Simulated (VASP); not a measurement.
# InGaO2 (R-3m) in VASP: single point with PBE

Aim: the single point of InGaO2 with PBE.

Program: VASP 6.6.1. These are calculated values, not measurements. Logs are shortened: lines on timing, memory, paths and dates and some standing lists are left out, and cuts for length are marked.

**1. The cell of the first run**

Symmetry: R-3m, No. 166, trigonal system. The conventional cell has a = 3.040 Å, b = 3.040 Å, c = 19.861 Å, α = 90.00°, β = 90.00°, γ = 120.00°. Within 3.1 Å of In (site symmetry -3m) lie 2 O at 2.29 Å and 6 In at 3.04 Å. Ga (site symmetry -3m) has 6 O at 2.03 Å within 2.7 Å. Within 2.7 Å of O (site symmetry 3m) lie 3 Ga at 2.03 Å and 1 In at 2.29 Å and 3 O at 2.69 Å.

**2. Single point, PBE**

File INCAR:

```
ALGO = Fast
EDIFF = 1E-5
ENCUT = 520
GGA = PE
ISIF = 2
ISMEAR = 0
KPAR = 4
LASPH = T
LCHARG = F
LREAL = Auto
LWAVE = F
NBANDS = 48
NELM = 80
PREC = Normal
SIGMA = 0.15
```

File KPOINTS:

```
k-points
0
Gamma
  7 4 7
```

File POSCAR:

```
InGaO2
1.0
    1.5198190000      0.8774680000      6.6203700000
   -3.0396380000      1.7549360000     13.2407400000
    0.0000000000     -1.7549360000      6.6203700000
In Ga O
2 2 4
Direct
    0.0000000000      0.0000000000      0.0000000000
    0.0000000000      0.5000000000      0.0000000000
    0.5000000000      0.2500000000      0.5000000000
    0.5000000000      0.7500000000      0.5000000000
    0.1151800000      0.0575900000      0.1151800000
    0.1151800000      0.5575900000      0.1151800000
    0.8848200000      0.4424100000      0.8848200000
    0.8848200000      0.9424100000      0.8848200000
```

Potentials or basis: VASP PAW PBE potentials, release 64 (In_d, Ga_d, O).

Run with:

```sh
cat potpaw_PBE.64/In_d/POTCAR potpaw_PBE.64/Ga_d/POTCAR potpaw_PBE.64/O/POTCAR > POTCAR
mpirun -np 4 vasp_std > vasp.out
```

OUTCAR:

```text
EDIFF = 1E-5
   ENCUT = 520
   GGA = PE
   ISIF = 2
   ISMEAR = 0
   LASPH = T
   LREAL = Auto
   NELM = 80
   PREC = Normal

 ion  position               nearest neighbor table
   1  0.000  0.000  0.000-   5 2.29   8 2.29   2 3.04   2 3.04   2 3.04   2 3.04
   2  0.000  0.500  0.000-   6 2.29   7 2.29   1 3.04   1 3.04   1 3.04   1 3.04
   3  0.500  0.250  0.500-   6 2.03   8 2.03   5 2.03   7 2.03   7 2.03   5 2.03
   4  0.500  0.750  0.500-   5 2.03   7 2.03   6 2.03   8 2.03   8 2.03   6 2.03
   5  0.115  0.058  0.115-   4 2.03   3 2.03   3 2.03   1 2.29
   6  0.115  0.558  0.115-   3 2.03   4 2.03   4 2.03   2 2.29
   7  0.885  0.442  0.885-   4 2.03   3 2.03   3 2.03   2 2.29
   8  0.885  0.942  0.885-   3 2.03   4 2.03   4 2.03   1 2.29

  LATTYP: Found a base centered monoclinic cell.
 ALAT       =    13.3565338180
 B/A-ratio  =     0.2275768757
 C/A-ratio  =     0.3941746909
 COS(beta)  =    -0.1313915636

  Lattice vectors:

 A1 = (   0.0000000000,  -1.7549360000,   6.6203700000)
 A2 = (   1.5198190000,   0.8774680000,   6.6203700000)
 A3 = (  -4.5594570000,   2.6324040000,   0.0000000000)

Analysis of symmetry for initial positions (statically):
=====================================================================
 Subroutine PRICEL returns following result:

  LATTYP: Found a trigonal (rhomboedric) cell.
 ALAT       =     6.8490217419
 COS(alpha) =     0.9015180338

  Lattice vectors:

 A1 = (   1.5198190000,   0.8774680000,   6.6203700000)
 A2 = (  -1.5198190000,   0.8774680000,   6.6203700000)
 A3 = (   0.0000000000,  -1.7549360000,   6.6203700000)

   2 primitive cells build up your supercell.

 Routine SETGRP: Setting up the symmetry group for a
 base centered monoclinic supercell.

 Subroutine GETGRP returns: Found  4 space group operations
 (whereof  4 operations were pure point group operations)
 out of a pool of  4 trial point group operations.

The static configuration has the point symmetry C_2h.

Analysis of symmetry for dynamics (positions and initial velocities):
=====================================================================
 Subroutine PRICEL returns following result:

  LATTYP: Found a trigonal (rhomboedric) cell.
 ALAT       =     6.8490217419
 COS(alpha) =     0.9015180338

  Lattice vectors:

 A1 = (   1.5198190000,   0.8774680000,   6.6203700000)
 A2 = (  -1.5198190000,   0.8774680000,   6.6203700000)
 A3 = (   0.0000000000,  -1.7549360000,   6.6203700000)

   2 primitive cells build up your supercell.

 Routine SETGRP: Setting up the symmetry group for a
 base centered monoclinic supercell.

 Subroutine GETGRP returns: Found  4 space group operations
 (whereof  4 operations were pure point group operations)
 out of a pool of  4 trial point group operations.

The dynamic configuration has the point symmetry C_2h.

 Subroutine INISYM returns: Found  4 space group operations
 (whereof  4 operations are pure point group operations),
 and found     2 'primitive' translations

----------------------------------------------------------------------------------------

                                     Primitive cell

  volume of cell :      52.9733

  direct lattice vectors                    reciprocal lattice vectors
     1.519819000  0.877468000  6.620370000     0.328986544  0.189940450  0.050349653
    -1.519819000  0.877468000  6.620370000    -0.328986544  0.189940450  0.050349653
     0.000000000 -1.754936000  6.620370000     0.000000000 -0.379880900  0.050349653

  length of vectors
     6.849021742  6.849021742  6.849021777     0.383203090  0.383203090  0.383203060

  position of ions in fractional coordinates (direct lattice)
     0.000000000  0.000000000  0.000000000
     0.500000000  0.500000000  0.500000000
     0.115180000  0.115180000  0.115180000
     0.884820000  0.884820000  0.884820000

  ion indices of the primitive-cell ions
   primitive index   ion index
                 1           1
                 2           3
                 3           5
                 4           8

----------------------------------------------------------------------------------------

 KPOINTS: k-points

Automatic generation of k-mesh.
 Grid dimensions read from file:
 generate k-points for:    7    4    7

 Generating k-lattice:

  Cartesian coordinates                     Fractional coordinates (reciprocal lattice)
     0.046998078  0.027134350  0.007192808     0.142857143  0.000000000  0.000000000
    -0.041123318  0.023742556  0.006293707    -0.000000000  0.250000000  0.000000000
     0.000000000 -0.054268700  0.007192808     0.000000000  0.000000000  0.142857143

  Length of vectors
     0.054743299  0.047900386  0.054743294

  Shift w.r.t. Gamma in fractional coordinates (k-lattice)
     0.000000000  0.000000000  0.000000000

 Subroutine IBZKPT returns following result:
 ===========================================

 Found     60 irreducible k-points:

 Following reciprocal coordinates:
            Coordinates               Weight
  0.000000  0.000000  0.000000      1.000000
  0.142857  0.000000  0.000000      4.000000
  0.285714 -0.000000  0.000000      4.000000
  0.428571 -0.000000  0.000000      4.000000
 -0.000000  0.250000  0.000000      2.000000
  0.142857  0.250000  0.000000      4.000000
[... 16 lines left out ...]
  0.285714  0.250000  0.142857      4.000000
  0.428571  0.250000  0.142857      4.000000
 [... further k-points ...]
   k-points           NKPTS =     60   k-points in BZ     NKDIM =     60   number of bands    NBANDS=     48
   number of dos      NEDOS =    301   number of ions     NIONS =      8
   total plane-waves  NPLWV = 128000
   dimension x,y,z NGX =    40 NGY =   80 NGZ =   40
   dimension x,y,z NGXF=    80 NGYF=  160 NGZF=   80
   ions per type =               2   2   4
   NGX,Y,Z   is equivalent  to a cutoff of   9.71,  9.71,  9.71 a.u.
   NGXF,Y,Z  is equivalent  to a cutoff of  19.42, 19.42, 19.42 a.u.
 SYSTEM =  unknown system
   PREC   = normal    normal or accurate (medium, high low for compatibility)
   ISTART =      0    job   : 0-new  1-cont  2-samecut
   ICHARG =      2    charge: 1-file 2-atom 10-const
   ISPIN  =      1    spin polarized calculation?
   LNONCOLLINEAR =      F non collinear calculations
   LSORBIT =      F    spin-orbit coupling
   LASPH  =      T    aspherical Exc in radial PAW
   ENCUT  =  520.0 eV  38.22 Ry    6.18 a.u.  12.73 25.47 12.73*2*pi/ulx,y,z
   NELM   =     80;   NELMIN=  2; NELMDL= -5     # of ELM steps
   EDIFF  = 0.1E-04   stopping-criterion for ELM
   LREAL  =      T    real-space projection
   EDIFFG = 0.1E-03   stopping-criterion for IOM
   NSW    =      0    number of steps for IOM
   IBRION =     -1    ionic relax: 0-MD 1-quasi-New 2-CG
   NFREE  =      0    steps in history (QN), initial steepest desc. (CG)
   ISIF   =      2    stress and relaxation
   ISYM   =      2    0-nonsym 1-usesym 2-fastsym
   POTIM  = 0.5000    time-step for ionic-motion
   TEBEG  =    0.0;   TEEND  =   0.0 temperature during run
   PSTRESS=    0.0 pullay stress
   NELECT =      76.0000    total number of electrons
   NUPDOWN=      -1.0000    fix difference up-down
   EMIN   =  10.00;   EMAX   =-10.00  energy-range for DOS
   EFERMI =   0.00;   METHOD = LEGACY
   ISMEAR =     0;   SIGMA  =   0.15  broadening in eV -4-tet -1-fermi 0-gaus
   EFERMI_NEDOS =   21; number of points for ismear=-14 and -15
   IALGO  =     68    algorithm
   IMIX   =      4    mixing-type and parameters
     AMIX     =   0.40;   BMIX     =  1.00
     AMIX_MAG =   1.60;   BMIX_MAG =  1.00
  volume/ion in A,a.u.               =      13.24        89.37
  Fermi-wavevector in a.u.,A,eV,Ry     =   1.465493  2.769381 29.220829  2.147670
  Thomas-Fermi vector in A             =   2.581343
   LORBIT       =      0    0 simple, 1 ext, 2 COOP (PROOUT), +10 PAW based schemes
   GGA     = PE    functional components
   LHFCALC =     F    Hartree Fock is set to
   AEXX    =    0.0000 exact exchange contribution
   IVDW    =     0    specifies the selected vdW correction
   LEPSILON=     F    determine dielectric tensor
   LRPA    =     F    only Hartree local field effects (RPA)
 non-spin polarized calculation
 RMM-DIIS sequential band-by-band and
 Gauss-broadening in eV      SIGMA  =   0.15
  energy-cutoff  :      520.00
  volume of cell :      105.95
 maximum number of plane-waves:      2872
   NGX = 25   NGY = 51   NGZ = 25

 number of electron      76.0000040 magnetization

 Free energy of the ion-electron system (eV)
  ---------------------------------------------------
  ext. energy  EPLUGINS =         0.00000000
  ---------------------------------------------------
  free energy    TOTEN  =       -42.05730642 eV

  energy without entropy =      -42.05583362  energy(sigma->0) =      -42.05657002

 E-fermi :   6.7779     XC(G=0): -11.2661

 val. band max:        6.7580698665   @ k =   0.0000   0.0000   0.0000
 cond. band min:       7.0307655359   @ k =   0.1429   0.2500   0.1429
 fundamental gap:      0.2726956695
 Fermi energy:         6.7779148973

 k-point     1 :       0.0000    0.0000    0.0000
  band No.  band energies     occupation
      1     -13.2552      2.00000
      2     -11.8587      2.00000
      3     -11.8388      2.00000
      4     -11.5003      2.00000
      5      -8.2187      2.00000
      6      -8.0105      2.00000
[... 40 lines left out ...]
     47      15.6492      0.00000
     48      17.9237      0.00000

 k-point     2 :       0.1429    0.0000    0.0000
  band No.  band energies     occupation
      1     -13.0547      2.00000
      2     -11.9567      2.00000
      3     -11.7472      2.00000
      4     -11.5310      2.00000
      5      -8.0857      2.00000
      6      -7.9923      2.00000
[... 1114 lines left out ...]
 k-point    24 :       0.4286    0.2500    0.1429
  band No.  band energies     occupation
      1     -12.4817      2.00000
      2     -11.9924      2.00000
      3     -11.7518      2.00000
      4     -11.6619      2.00000
      5      -8.1115      2.00000
      6      -7.9897      2.00000
[... 40 lines left out ...]
     47      15.8363      0.00000
     48      16.6464      0.00000

 [... further k-points ...]

------------------------ aborting loop because EDIFF is reached ----------------------------------------

  FORCE on cell =-STRESS in cart. coord.  units (eV):
  Direction    XX          YY          ZZ          XY          YZ          ZX
  --------------------------------------------------------------------------------------
  -------------------------------------------------------------------------------------
  Total       -0.0132256     -0.0441452      0.0246376     -0.0267772      0.0006180     -0.0010703
  in kB       -0.2000039     -0.6675865      0.3725823     -0.4049384      0.0093457     -0.0161858
  external PRESSURE =      -0.1650027 kB  Pullay stress =       0.0000000 kB

 VOLUME and BASIS-vectors are now :
 -----------------------------------------------------------------------------
  energy-cutoff  :      520.00
  volume of cell :      105.95
      direct lattice vectors                 reciprocal lattice vectors
     1.519819000  0.877468000  6.620370000     0.328986544  0.189940450  0.050349653
    -3.039638000  1.754936000 13.240740000    -0.164493272  0.094970225  0.025174827
     0.000000000 -1.754936000  6.620370000     0.000000000 -0.379880900  0.050349653

 POSITION                                       TOTAL-FORCE (eV/Angst)
 -----------------------------------------------------------------------------------
      0.00000      0.00000      0.00000        -0.000000      0.000000      0.000000
     -1.51982      0.87747      6.62037        -0.000000      0.000000      0.000000
      0.00000      0.00000      9.93056        -0.000000      0.000000      0.000000
     -1.51982      0.87747     16.55092        -0.000000      0.000000      0.000000
      0.00000     -0.00000      2.28760         0.001705     -0.000984     -0.002581
     -1.51982      0.87747      8.90797         0.001705     -0.000984     -0.002581
     -0.00000      0.00000     17.57351        -0.001705      0.000984      0.002581
     -1.51982      0.87747     24.19388        -0.001705      0.000984      0.002581
 -----------------------------------------------------------------------------------
    total drift:                               -0.000000      0.000000     -0.000000

  FREE ENERGIE OF THE ION-ELECTRON SYSTEM (eV)
  ---------------------------------------------------
  free  energy   TOTEN  =       -42.0573064208 eV

  energy  without entropy=      -42.0558336186  energy(sigma->0) =      -42.05657002
```

Run time: 6.3 min. Hardware: 4 MPI ranks of Intel Xeon Platinum 8259CL at 2.50GHz (Skylake/Cascade Lake), shared host; peak memory 0.46 GiB.

Results:

```
Free energy   : -42.0573 eV
Pressure      : 0.0 GPa
Largest force : 0.003 eV/Å
```

Forces in eV/Å, atoms in the order of the input:
```
In   0.000  0.000  0.000
In   0.000  0.000  0.000
Ga   0.000  0.000  0.000
Ga   0.000  0.000  0.000
O    0.002 -0.001 -0.003
O    0.002 -0.001 -0.003
O   -0.002  0.001  0.003
O   -0.002  0.001  0.003
```

Caveat: spin-orbit coupling is left out, which moves the levels of the heavy elements.

A closer look at the VASP input:

There is a warning in the output of the VASP run above:

```
You have a (more or less) 'small supercell' and for smaller cells
it is recommended to use the reciprocal-space projection scheme!
The real-space optimization is not efficient for small cells and it
is also less accurate ...
Therefore, set LREAL=.FALSE. in the INCAR file.
```

LREAL = Auto evaluates the projectors on a real-space grid. That approximation is meant to save time in large cells, and LREAL = .FALSE. avoids its error.

The run was repeated with this line in the INCAR, and nothing else changed:

```
LREAL = .FALSE.
```

The warning no longer appears.

|  | first run | second run |
| --- | --- | --- |
| energy per atom, σ → 0 (eV) | -5.2571 | -5.2571 |
| pressure (GPa) | -0.02 | -0.05 |
| largest force on an atom (eV/Å) | 0.003 | 0.002 |

Here the changes are small in absolute terms, which could only be known by checking.

Both runs used VASP 6.6.1, the later one in a build with local bug fixes. The second took 13 min on one core of an Intel Xeon Platinum 8259CL, on a shared host.
